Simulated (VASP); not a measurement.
Here is a VASP 6.6.1 calculation.

INCAR

```
  ALGO = Normal
  EDIFF = 1E-8
  ENCUT = 520
  ISIF = 2
  ISMEAR = 0
  LASPH = True
  LCALCEPS = True
  LCHARG = False
  LMIXTAU = True
  LREAL = False
  LWAVE = False
  METAGGA = R2SCAN
  NELM = 80
  PREC = Accurate
  SIGMA = 0.01
```

Contents of KPOINTS:

```
k-points
0
Gamma
  8 8 8
```

Contents of POSCAR:

```
BAs
1.0
    0.0000000000      2.3918700258      2.3918700258
    2.3918700258      0.0000000000      2.3918700258
    2.3918700258      2.3918700258      0.0000000000
B As
1 1
Direct
    0.0000000000      0.0000000000      0.0000000000
    0.2500000000      0.2500000000      0.2500000000
```

Potentials or basis: VASP PAW PBE potentials, release 64 (B, As).

The run is started by

```bash
$ cat potpaw_PBE.64/B/POTCAR potpaw_PBE.64/As/POTCAR > POTCAR
$ mpirun -np 1 vasp_std > vasp.out
```

Q: What does it give for the electronic dielectric tensor (diagonal)?

A: 9.20.

Q: Estimate the Born charges (mean of the diagonal).

A: B -0.40; As +0.40 e.

Q: Predict the band gap on the k mesh.

A: 1.39 eV, indirect (least direct gap 3.44 eV).

Dipole moments of the cell (e·Å, modulo the quantum; the electronic one includes what the last applied field induces): ionic 5.980, 5.980, 5.980; electronic 0.004, 0.004, 0.016

Caveat: the PAW data sets were made with another functional, which shifts forces and pressure a little. r2SCAN opens gaps a little over a GGA but as a rule still falls short of measured ones.

Time and hardware: the VASP run behind this (2 atoms in its input) needed 16 min of wall time on one MPI rank of Intel Xeon 6975P-C (Granite Rapids). The host was shared, so the time is rough.

Refining the calculation:

There is a warning in the output of the VASP run above:

```
One or more components of EFIELD_PEAD are too large for comfort. In
all probability, you are too near to the onset of Zener tunneling.
Possible SOLUTIONS:
) Choose a smaller electric field.
) Use a less dense grid of k-points.
```

The finite field is too strong for this gap and k mesh. Near the onset of Zener tunnelling the polarised state is no longer stable, and the response needn't be linear. A weaker field also needs a tight EDIFF, as the signal shrinks with it.

So the calculation was run again with this line in the INCAR, all else as before:

```
EFIELD_PEAD = 0.002 0.002 0.002
```

The warning no longer appears.

|  | first run | second run |
| --- | --- | --- |
| electronic dielectric constant, mean of the diagonal | 9.20 | 9.18 |

Here the values hardly move, which could only be known by checking.

Both runs used VASP 6.6.1, the later one in a build with local bug fixes. The second took 7.6 min on one core of an Intel Xeon 6975P-C, on a shared host.
